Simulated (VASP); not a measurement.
Set up this calculation in VASP 6.6.1, as an ASE script.

| Item | Value |
| --- | --- |
| Task | single point |
| Functional | PBE |
| Potentials or basis | VASP PAW PBE potentials, release 64 (Pr, Na) |
| Cutoff | 500 eV |
| k mesh | 5 × 5 × 5 |
| Occupations | gaussian, width 0.05 eV |
| Spin | collinear spin, ferromagnetic start |
| Starting moments | [2.0, 2.0, 2.0, 0.0] μB |
| Further INCAR settings | ALGO = Normal; EDIFF = 1.00e-06 |

The structure of NaPr3 lies in POSCAR:

```
NaPr3
1.0
    5.2056350000      0.0000000000      0.0000000000
    0.0000000000      5.2056350000      0.0000000000
    0.0000000000      0.0000000000      5.2056350000
Pr Na
3 1
Direct
    0.5000000000      0.5000000000      0.0000000000
    0.0000000000      0.5000000000      0.5000000000
    0.5000000000      0.0000000000      0.5000000000
    0.0000000000      0.0000000000      0.0000000000
```

The cell comes from a database or a generator and needn't be the stable form of this composition.

The input as run:

run.py

```python
from ase.calculators.vasp import Vasp
from ase.dft.bandgap import bandgap
from ase.io import read

atoms = read('POSCAR')
atoms.set_initial_magnetic_moments([2.0, 2.0, 2.0, 0.0])
calc = Vasp(
    directory='calc',
    xc='lda',
    pp='PBE',
    setups='minimal',
    prec='Accurate',
    encut=500,
    ediff=1e-06,
    ismear=0,
    sigma=0.05,
    lreal=False,
    lasph=True,
    nelm=150,
    algo='Normal',
    isif=2,
    lwave=False,
    lcharg=False,
    ispin=2,
    lorbit=11,
    lmaxmix=6,
    kpts=[5, 5, 5],
    gamma=True,
)
atoms.calc = calc

print('energy (eV):', atoms.get_potential_energy())
print('free energy (eV):', atoms.get_potential_energy(force_consistent=True))
print('forces (eV/A):')
print(atoms.get_forces())
print('stress (eV/A^3, Voigt):', atoms.get_stress())
print('Fermi level (eV):', calc.get_fermi_level())
print('moment (muB):', atoms.get_magnetic_moment())
print('site moments (muB):', atoms.get_magnetic_moments())
gap, top, bottom = bandgap(calc)
print('band gap (eV):', gap, 'from (spin, k, band)', top, 'to', bottom)
```

Potentials or basis: VASP PAW PBE potentials, release 64 (Pr, Na).

The run is started by

```sh
$ python run.py
```

It gave:

```json
{"Pressure": "0.1 GPa", "Net moment": "9.07 μB per cell", "Site moments": "Pr +2.36; Na +0.00 μB", "Valence electrons inside the program's atomic spheres": "Pr 10.03; Na 0.18"}
```

Caveat: ASE's xc='lda' writes no GGA tag, so the PBE potentials set the functional and the run is PBE; the magnetic or orbital state may not be the lowest; the bands computed are all filled at some k points, so no gap is given; spin-orbit coupling is left out, which moves the levels of the heavy elements; without U or exact exchange the f levels are misplaced, which can close gaps and shift moments and volumes.

Wall time 6 min on 1 thread of Intel(R) Xeon(R) 6975P-C (Granite Rapids) (shared host), peak memory 0.29 GiB.

A second look at the settings:

The output of the VASP run above holds a warning:

```
Your highest band is occupied at some k-points! Unless you are
performing a calculation for an insulator or semiconductor, without
unoccupied bands, you have included TOO FEW BANDS!! Please increase
the parameter NBANDS in file INCAR to ensure that the highest band
is unoccupied at all k-points. It is always recommended to include
a few unoccupied bands to accelerate the convergence of
molecular-dynamics runs (even for insulators or semiconductors),
since the presence of unoccupied bands improves wavefunction
prediction and helps to suppress 'band-crossings'.
```

With 27 bands the highest one wasn't always empty. A run without an empty band can't tell whether further states should be occupied, and if they should, its results are off.

So the calculation was run again with this line in the INCAR, all else as before:

```
NBANDS = 38
```

The warning no longer appears.

|  | first run | second run |
| --- | --- | --- |
| pressure (GPa) | 0.12 | 0.69 |
| size of the cell's net moment (μB) | 9.07 | 9.07 |

With the change the pressure rises by 0.57 GPa. As far as this setting goes, the second run's values are the better ones. The other settings and the input cell are as before, and weren't tested.

Both runs used VASP 6.6.1, the later one in a build with local bug fixes that don't change this comparison. The second took 5.2 min on one core of an Intel Xeon Platinum 8259CL, on a shared host.
